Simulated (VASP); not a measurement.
# SnH in VASP: a series of runs, part 2 of 2

VASP 6.6.1.

### 3 Relaxation of cell and atoms, LDA

Contents of INCAR:

```
SYSTEM = SnH
PREC = Accurate
ENCUT = 600
EDIFF = 1E-6
ISMEAR = -1
SIGMA = 0.02
LREAL = .FALSE.
LASPH = .TRUE.
NELM = 60
ALGO = Normal
ISIF = 3
LWAVE = .FALSE.
LCHARG = .FALSE.
LDIPOL = .TRUE.
IDIPOL = 3
DIPOL = 0.5 0.5 0.309
GGA = CA
IBRION = 2
NSW = 80
EDIFFG = -0.005
```

Contents of KPOINTS:

```
regular mesh
0
G
  6 6 1
  0 0 0
```

Contents of POSCAR:

```
SnH
1.0
    4.7134077422      0.0000000000      0.0000000000
   -2.3567038711      4.0819308431      0.0000000000
    0.0000000000      0.0000000000     32.3669333360
Sn H
2 2
Direct
    0.3333333333      0.6666666667      0.3216805084
    0.6666666667      0.3333333333      0.2962340711
    0.3333333333      0.6666666667      0.3753505311
    0.6666666667      0.3333333333      0.2425640483
```

Potentials or basis: VASP PAW LDA potentials, release 64 (Sn_d, H).

Run with:

```console
cat potpaw_LDA.64/Sn_d/POTCAR potpaw_LDA.64/H/POTCAR > POTCAR
mpirun -np 1 vasp_std > vasp.out
```

OUTCAR:

```text
SYSTEM = SnH
   PREC = Accurate
   ENCUT = 600
   EDIFF = 1E-6
   ISMEAR = -1
   LREAL = .FALSE.
   LASPH = .TRUE.
   NELM = 60
   ISIF = 3
   GGA = CA
   IBRION = 2
   NSW = 80
   EDIFFG = -0.005

 ion  position               nearest neighbor table
   1  0.333  0.667  0.322-   3 1.74   2 2.84   2 2.84   2 2.84
   2  0.667  0.333  0.296-   4 1.74   1 2.84   1 2.84   1 2.84
   3  0.333  0.667  0.375-   1 1.74
   4  0.667  0.333  0.243-   2 1.74

  LATTYP: Found a hexagonal cell.
 ALAT       =     4.7134077422
 C/A-ratio  =     6.8669920165

  Lattice vectors:

 A1 = (   4.7134077422,   0.0000000000,   0.0000000000)
 A2 = (  -2.3567038711,   4.0819308431,   0.0000000000)
 A3 = (   0.0000000000,   0.0000000000,  32.3669333360)

Analysis of symmetry for initial positions (statically):
=====================================================================
 Subroutine PRICEL returns:
 Original cell was already a primitive cell.

 Routine SETGRP: Setting up the symmetry group for a
 hexagonal supercell.

 Subroutine GETGRP returns: Found 12 space group operations
 (whereof  6 operations were pure point group operations)
[... 163 lines left out ...]
  external PRESSURE =      -3.4570664 kB  Pullay stress =       0.0000000 kB
[... 247 lines left out ...]
  FREE ENERGIE OF THE ION-ELECTRON SYSTEM (eV)
  ---------------------------------------------------
  free  energy   TOTEN  =       -14.8613360092 eV

  energy  without entropy=      -14.8613360061  energy(sigma->0) =      -14.86133601

 dipolmoment           0.000000      0.000000     -0.000003 electrons x Angstroem

--------------------------------------- Ionic step        8  -------------------------------------------

 number of electron      30.0000004 magnetization

 dipolmoment          -0.000000     -0.000000      0.000003 electrons x Angstroem

 Free energy of the ion-electron system (eV)
  ---------------------------------------------------
  ext. energy  EPLUGINS =         0.00000000
  ---------------------------------------------------
  free energy    TOTEN  =       -14.86136076 eV

  energy without entropy =      -14.86136076  energy(sigma->0) =      -14.86136076

 E-fermi :  -3.4958     XC(G=0):  -1.6157

 val. band max:       -3.8339229361   @ k =   0.0000   0.0000   0.0000
 cond. band min:      -3.1718072871   @ k =   0.0000   0.0000   0.0000
 fundamental gap:      0.6621156490
 Fermi energy:        -3.4958067121

 k-point     1 :       0.0000    0.0000    0.0000
  band No.  band energies     occupation
      1     -24.8926      2.00000
      2     -24.8926      2.00000
      3     -24.7717      2.00000
      4     -24.7717      2.00000
      5     -24.7440      2.00000
      6     -24.6576      2.00000
[... 143 lines left out ...]
     18       0.0591      0.00000
     19       1.7719      0.00000

------------------------ aborting loop because EDIFF is reached ----------------------------------------

 vacuum level on the upper side and lower side of the slab       (xc-potential included)        -0.006        -0.006

  FORCE on cell =-STRESS in cart. coord.  units (eV):
  Direction    XX          YY          ZZ          XY          YZ          ZX
  --------------------------------------------------------------------------------------
  -------------------------------------------------------------------------------------
  Total        0.0034201      0.0034201     -0.0022691      0.0000000     -0.0000000      0.0000000
  in kB        0.0093639      0.0093639     -0.0062126      0.0000000     -0.0000000      0.0000000
  external PRESSURE =       0.0041717 kB  Pullay stress =       0.0000000 kB
[... 19 lines left out ...]
  FREE ENERGIE OF THE ION-ELECTRON SYSTEM (eV)
  ---------------------------------------------------
  free  energy   TOTEN  =       -14.8613607627 eV

  energy  without entropy=      -14.8613607591  energy(sigma->0) =      -14.86136076

 reached required accuracy - stopping structural energy minimisation

 vacuum level on the upper side and lower side of the slab         1.209         1.209
```

Run time: 9.2 min. Hardware: 1 thread of AMD EPYC 9R45 (Zen 5), shared host; peak memory 0.66 GiB.

Results:

| Item | Value |
| --- | --- |
| Free energy | -14.8614 eV |
| Relaxed cell | a = 4.582 Å, b = 4.582 Å, c = 32.187 Å, α = 90.00°, β = 90.00°, γ = 120.00° |
| Space group after relaxing (to 0.1 Å) | P-3m1 (No. 164) |
| Energy gained by relaxing | 12.4 meV/atom |
| Ionic steps | 8 |
| Band gap on the k mesh | 0.66 eV |

Step by step:
| step | energy change (eV) | largest force (eV/Å) | pressure (GPa) | volume (Å³) |
| --- | --- | --- | --- | --- |
| 1 | 0.0000 | 0.1704 | -0.35 | 622.73 |
| 2 | -0.0456 | 0.0723 | -0.06 | 592.93 |
| 3 | -0.0474 | 0.1208 | 0.01 | 586.40 |
| 4 | -0.0478 | 0.1916 | -0.01 | 585.51 |
| 5 | -0.0488 | 0.0767 | 0.00 | 585.93 |
| 6 | -0.0493 | 0.0545 | 0.00 | 585.70 |
| 7 | -0.0498 | 0.0111 | 0.00 | 585.06 |
| 8 | -0.0498 | 0.0011 | 0.00 | 585.18 |

Final structure:
```xyz
4
Lattice="4.5818 0.0000 0.0000 -2.2909 3.9680 0.0000 0.0000 0.0000 32.1869" Properties=species:S:1:pos:R:3 pbc="T T T"
Sn    0.0000    2.6453   10.3561
Sn    2.2909    1.3227    9.5327
H     0.0000    2.6453   12.0766
H     2.2909    1.3227    7.8122
```

Caveat: spin-orbit coupling is left out, which moves the levels of the heavy elements.

A second look at the settings:

There is a fault in the input of one of the VASP runs behind these results (SnH, LDA, 6×6×1 mesh). ISIF = 3 relaxes the whole cell, including the vector across the vacuum. That length has no physical value to relax to, so the relaxed volume means nothing, and if the vacuum shrinks the periodic images begin to interact. Only the in-plane vectors should relax.

The run was repeated with this line in the INCAR, all else as before:

```
LATTICE_CONSTRAINTS = .TRUE. .TRUE. .FALSE.
```

|  | first run | second run |
| --- | --- | --- |
| length of the vector across the vacuum (Å) | 32.187 | 32.367 |
| relaxed length of the first cell vector (Å) | 4.582 | 4.582 |
| relaxed length of the second cell vector (Å) | 4.582 | 4.582 |
| gap on the k mesh (eV) | 0.66 | 0.66 |

The first run's third vector and volume are artefacts of the relaxation. The in-plane vectors agree to 0.002 Å, so those stand.

Both runs used VASP 6.6.1, the later one in a build with local bug fixes that don't change this comparison. The second took 6.7 min on one core of an Intel Xeon 6975P-C, on a shared host.
